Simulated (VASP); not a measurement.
# AlN (P6_3mc) in VASP: notebook, part 2 of 2

VASP 6.6.1. Earlier steps stand in the parts before.

## 4. Single point, PBE

File INCAR:

```
SYSTEM = AlN
ALGO = Normal ; EDIFF = 1E-7
ENCUT = 200 ; GGA = PE
ISIF = 2 ; ISMEAR = 0
LASPH = .True. ; LCHARG = .False.
LREAL = .False. ; LWAVE = .False.
NBANDS = 16 ; NELM = 80
PREC = Accurate ; SIGMA = 0.02
```

File KPOINTS:

```
k-points
0
Gamma
  9 9 6
  0 0 0
```

File POSCAR:

```
AlN
1.0
    3.1130000000      0.0000000000      0.0000000000
   -1.5565000000      2.6959370800      0.0000000000
    0.0000000000      0.0000000000      4.9810000000
Al N
2 2
Direct
    0.3333333300      0.6666666700      0.0000000000
    0.6666666700      0.3333333300      0.5000000000
    0.3333333300      0.6666666700      0.3800000000
    0.6666666700      0.3333333300      0.8800000000
```

Potentials or basis: VASP PAW PBE potentials, release 64 (Al, N).

Run with:

```bash
> cat potpaw_PBE.64/Al/POTCAR potpaw_PBE.64/N/POTCAR > POTCAR
> mpirun -np 1 vasp_std > vasp.out
```

OUTCAR:

```text
SYSTEM = AlN
   EDIFF = 1E-7
   ENCUT = 200
   GGA = PE
   ISIF = 2
   ISMEAR = 0
   LASPH = .True.
   LREAL = .False.
   NELM = 80
   PREC = Accurate

 ion  position               nearest neighbor table
   1  0.333  0.667  0.000-   3 1.89   4 1.89   4 1.89   4 1.89   2 3.07   2 3.07   2 3.07   2 3.07
                             2 3.07   2 3.07
   2  0.667  0.333  0.500-   4 1.89   3 1.89   3 1.89   3 1.89   1 3.07   1 3.07   1 3.07   1 3.07
                             1 3.07   1 3.07
   3  0.333  0.667  0.380-   1 1.89   2 1.89   2 1.89   2 1.89
   4  0.667  0.333  0.880-   2 1.89   1 1.89   1 1.89   1 1.89

  LATTYP: Found a hexagonal cell.
 ALAT       =     3.1130000000
 C/A-ratio  =     1.6000642467

  Lattice vectors:

 A1 = (   3.1130000000,   0.0000000000,   0.0000000000)
 A2 = (  -1.5565000000,   2.6959370800,   0.0000000000)
 A3 = (   0.0000000000,   0.0000000000,   4.9810000000)

Analysis of symmetry for initial positions (statically):
=====================================================================
 Subroutine PRICEL returns:
 Original cell was already a primitive cell.

 Routine SETGRP: Setting up the symmetry group for a
 hexagonal supercell.

 Subroutine GETGRP returns: Found 12 space group operations
 (whereof  6 operations were pure point group operations)
 out of a pool of 24 trial point group operations.

The static configuration has the point symmetry C_3v.
 The point group associated with its full space group is C_6v.

Analysis of symmetry for dynamics (positions and initial velocities):
=====================================================================
 Subroutine PRICEL returns:
 Original cell was already a primitive cell.

 Routine SETGRP: Setting up the symmetry group for a
 hexagonal supercell.

 Subroutine GETGRP returns: Found 12 space group operations
 (whereof  6 operations were pure point group operations)
 out of a pool of 24 trial point group operations.

The dynamic configuration has the point symmetry C_3v.
 The point group associated with its full space group is C_6v.

 Subroutine INISYM returns: Found 12 space group operations
 (whereof  6 operations are pure point group operations),
 and found     1 'primitive' translations

----------------------------------------------------------------------------------------

                                     Primitive cell

  volume of cell :      41.8028

  direct lattice vectors                    reciprocal lattice vectors
     3.113000000  0.000000000  0.000000000     0.321233537  0.185464269  0.000000000
    -1.556500000  2.695937080  0.000000000     0.000000000  0.370928538  0.000000000
     0.000000000  0.000000000  4.981000000     0.000000000  0.000000000  0.200762899

  length of vectors
     3.113000000  3.112999998  4.981000000     0.370928538  0.370928538  0.200762899

  position of ions in fractional coordinates (direct lattice)
     0.333333330  0.666666670  0.000000000
     0.666666670  0.333333330  0.500000000
     0.333333330  0.666666670  0.380000000
     0.666666670  0.333333330  0.880000000

  ion indices of the primitive-cell ions
   primitive index   ion index
[... 21 lines left out ...]
     0.041214282  0.041214282  0.033460483

  Shift w.r.t. Gamma in fractional coordinates (k-lattice)
     0.000000000  0.000000000  0.000000000

 Subroutine IBZKPT returns following result:
 ===========================================

 Found     48 irreducible k-points:

 Following reciprocal coordinates:
            Coordinates               Weight
  0.000000  0.000000  0.000000      1.000000
  0.111111  0.000000  0.000000      6.000000
  0.222222  0.000000  0.000000      6.000000
  0.333333  0.000000  0.000000      6.000000
  0.444444  0.000000  0.000000      6.000000
  0.111111  0.111111  0.000000      6.000000
[... 16 lines left out ...]
  0.333333  0.222222  0.166667     24.000000
  0.333333  0.333333  0.166667      4.000000
 [... further k-points ...]
   k-points           NKPTS =     48   k-points in BZ     NKDIM =     48   number of bands    NBANDS=     16
   number of dos      NEDOS =    301   number of ions     NIONS =      4
   total plane-waves  NPLWV =   4704
   dimension x,y,z NGX =    14 NGY =   14 NGZ =   24
   dimension x,y,z NGXF=    28 NGYF=   28 NGZF=   48
   ions per type =               2   2
   NGX,Y,Z   is equivalent  to a cutoff of   7.48,  7.48,  8.01 a.u.
   NGXF,Y,Z  is equivalent  to a cutoff of  14.95, 14.95, 16.02 a.u.
 SYSTEM =  AlN
   PREC   = accura    normal or accurate (medium, high low for compatibility)
   ISTART =      0    job   : 0-new  1-cont  2-samecut
   ICHARG =      2    charge: 1-file 2-atom 10-const
   ISPIN  =      1    spin polarized calculation?
   LNONCOLLINEAR =      F non collinear calculations
   LSORBIT =      F    spin-orbit coupling
   LASPH  =      T    aspherical Exc in radial PAW
   ENCUT  =  200.0 eV  14.70 Ry    3.83 a.u.   3.59  3.59  5.74*2*pi/ulx,y,z
   NELM   =     80;   NELMIN=  2; NELMDL= -5     # of ELM steps
   EDIFF  = 0.1E-06   stopping-criterion for ELM
   LREAL  =      F    real-space projection
   EDIFFG = 0.1E-05   stopping-criterion for IOM
   NSW    =      0    number of steps for IOM
   IBRION =     -1    ionic relax: 0-MD 1-quasi-New 2-CG
   NFREE  =      0    steps in history (QN), initial steepest desc. (CG)
   ISIF   =      2    stress and relaxation
   ISYM   =      2    0-nonsym 1-usesym 2-fastsym
   POTIM  = 0.5000    time-step for ionic-motion
   TEBEG  =    0.0;   TEEND  =   0.0 temperature during run
   PSTRESS=    0.0 pullay stress
   NELECT =      16.0000    total number of electrons
   NUPDOWN=      -1.0000    fix difference up-down
   EMIN   =  10.00;   EMAX   =-10.00  energy-range for DOS
   EFERMI =   0.00;   METHOD = LEGACY
   ISMEAR =     0;   SIGMA  =   0.02  broadening in eV -4-tet -1-fermi 0-gaus
   EFERMI_NEDOS =   21; number of points for ismear=-14 and -15
   IALGO  =     38    algorithm
   IMIX   =      4    mixing-type and parameters
     AMIX     =   0.40;   BMIX     =  1.00
     AMIX_MAG =   1.60;   BMIX_MAG =  1.00
  volume/ion in A,a.u.               =      10.45        70.52
  Fermi-wavevector in a.u.,A,eV,Ry     =   1.188629  2.246183 19.222843  1.412839
  Thomas-Fermi vector in A             =   2.324754
   LORBIT       =      0    0 simple, 1 ext, 2 COOP (PROOUT), +10 PAW based schemes
   GGA     = PE    functional components
   LHFCALC =     F    Hartree Fock is set to
   AEXX    =    0.0000 exact exchange contribution
   IVDW    =     0    specifies the selected vdW correction
   LEPSILON=     F    determine dielectric tensor
   LRPA    =     F    only Hartree local field effects (RPA)
 non-spin polarized calculation
 Gauss-broadening in eV      SIGMA  =   0.02
  energy-cutoff  :      200.00
  volume of cell :       41.80
 maximum number of plane-waves:       287
   NGX =  7   NGY =  7   NGZ = 11

 number of electron      15.9999984 magnetization

 Free energy of the ion-electron system (eV)
  ---------------------------------------------------
  entropy T*S    EENTRO =        -0.00000000
  ext. energy  EPLUGINS =         0.00000000
  ---------------------------------------------------
  free energy    TOTEN  =       -30.17818924 eV

  energy without entropy =      -30.17818924  energy(sigma->0) =      -30.17818924

 E-fermi :   6.2995     XC(G=0): -10.9457

 val. band max:        6.1686539911   @ k =   0.1111   0.0000   0.0000
 cond. band min:       9.8715525838   @ k =   0.0000   0.0000   0.0000
 fundamental gap:      3.7028985927
 Fermi energy:         6.2994769915

 k-point     1 :       0.0000    0.0000    0.0000
  band No.  band energies     occupation
      1      -9.5735      2.00000
      2      -7.5980      2.00000
      3       0.2680      2.00000
      4       5.2950      2.00000
      5       5.2950      2.00000
      6       5.9648      2.00000
[... 433 lines left out ...]
      3       1.5922      2.00000
      4       2.0952      2.00000
      5       2.0952      2.00000
      6       3.5947      2.00000
[... 8 lines left out ...]
     15      19.5567      0.00000
     16      21.2183      0.00000

 [... further k-points ...]
[... 5 lines left out ...]
  --------------------------------------------------------------------------------------
  -------------------------------------------------------------------------------------
  Total      -18.0609142    -18.0609141    -17.5596893      0.0000000     -0.0000000      0.0000000
  in kB     -692.2212009   -692.2211999   -673.0107424      0.0000000     -0.0000000      0.0000000
  external PRESSURE =    -685.8177144 kB  Pullay stress =       0.0000000 kB

 VOLUME and BASIS-vectors are now :
 -----------------------------------------------------------------------------
  energy-cutoff  :      200.00
  volume of cell :       41.80
      direct lattice vectors                 reciprocal lattice vectors
     3.113000000  0.000000000  0.000000000     0.321233537  0.185464269  0.000000000
    -1.556500000  2.695937080  0.000000000     0.000000000  0.370928538  0.000000000
     0.000000000  0.000000000  4.981000000     0.000000000  0.000000000  0.200762899

 POSITION                                       TOTAL-FORCE (eV/Angst)
 -----------------------------------------------------------------------------------
     -0.00000      1.79729      0.00000         0.000000      0.000000     -0.167286
      1.55650      0.89865      2.49050        -0.000000     -0.000000     -0.167286
     -0.00000      1.79729      1.89278        -0.000000     -0.000000      0.167286
      1.55650      0.89865      4.38328        -0.000000      0.000000      0.167286
 -----------------------------------------------------------------------------------
    total drift:                               -0.000016     -0.000010     -0.002101

  FREE ENERGIE OF THE ION-ELECTRON SYSTEM (eV)
  ---------------------------------------------------
  free  energy   TOTEN  =       -30.1781892424 eV

  energy  without entropy=      -30.1781892424  energy(sigma->0) =      -30.17818924
```

stdout:

```text
POSCAR found type information on POSCAR AlN
 POSCAR found :  2 types and       4 ions
 scaLAPACK will be used
 LDA part: xc-table for (Slater+PW92), standard interpolation
 POSCAR, INCAR and KPOINTS ok, starting setup
 FFT: planning ... GRIDC
 FFT: planning ... GRID_SOFT
 FFT: planning ... GRID
 WAVECAR not read
 entering main loop
```

Wall time 4.9 s (1 thread of AMD EPYC 9R14 (Zen 4), shared host); peak memory 0.08 GiB.

The run converged, but a check on its numbers failed (symmetry, net force, bounds or a known fault of this set-up), so they aren't taken as properties of the crystal.

Caveat: the cutoff lies under the usual one of these potentials, so the numbers hold a large basis-set error; the pressure on the cell as given is tens of GPa; an odd mesh through Γ misses points on the zone boundary, where band edges often lie.

## 5. How close it comes

Step 2. Against the measured gap of AlN, 6.034 eV (an exciton energy, a little under the gap; 10 K; quoted in “Self-assembly of well-separated AlN nanowires directly on sputtered metallic TiN films”, 2019, arxiv:1910.07391), the calculated 4.22 eV is off by -1.81 eV. 2 values of this kind are on record (6.034 to 6.0343 eV); this one was drawn at random. The value is that of PBE on a finite k mesh, which can miss the band edges, without temperature or zero-point motion. Semilocal functionals fall short of measured gaps as a rule.

Step 3. Against the measured gap of AlN, 6.0343 eV (an exciton energy, a little under the gap; 0 K; quoted in “Structural and optical properties of self-assembled AlN nanowires grown on SiO2/Si substrates by molecular beam epitaxy”, 2024, arxiv:2402.00216), the calculated 4.22 eV is off by -1.81 eV. 2 values of this kind are on record (6.034 to 6.0343 eV); this one was drawn at random. The value is that of PBE on a finite k mesh, which can miss the band edges, without temperature or zero-point motion. Semilocal functionals fall short of measured gaps as a rule.

Refining the calculation:

There is a fault in the input of the VASP run above. ENCUT = 200 eV lies below the default cutoff (ENMAX) of the N potential. An incomplete basis shows most in the stress, where it acts as a false pressure (Pulay stress), and so also in a relaxed cell. The usual choice for stresses is about 1.3 times the largest ENMAX.

So the calculation was run again with this line in the INCAR, all else as before:

```
ENCUT = 520
```

|  | first run | second run |
| --- | --- | --- |
| pressure (GPa) | -68.58 | 3.46 |
| gap on the k mesh (eV) | 3.70 | 4.22 |
| largest force on an atom (eV/Å) | 0.167 | 0.129 |

With the change the pressure rises by 72.04 GPa and the gap rises by 0.52 eV. As far as this setting goes, the second run's values are the better ones. The other settings and the input cell are as before, and weren't tested.

Both runs used VASP 6.6.1, the later one in a build with local bug fixes that don't change this comparison. The second took 15 s on one core of an Intel Xeon 6975P-C, on a shared host.
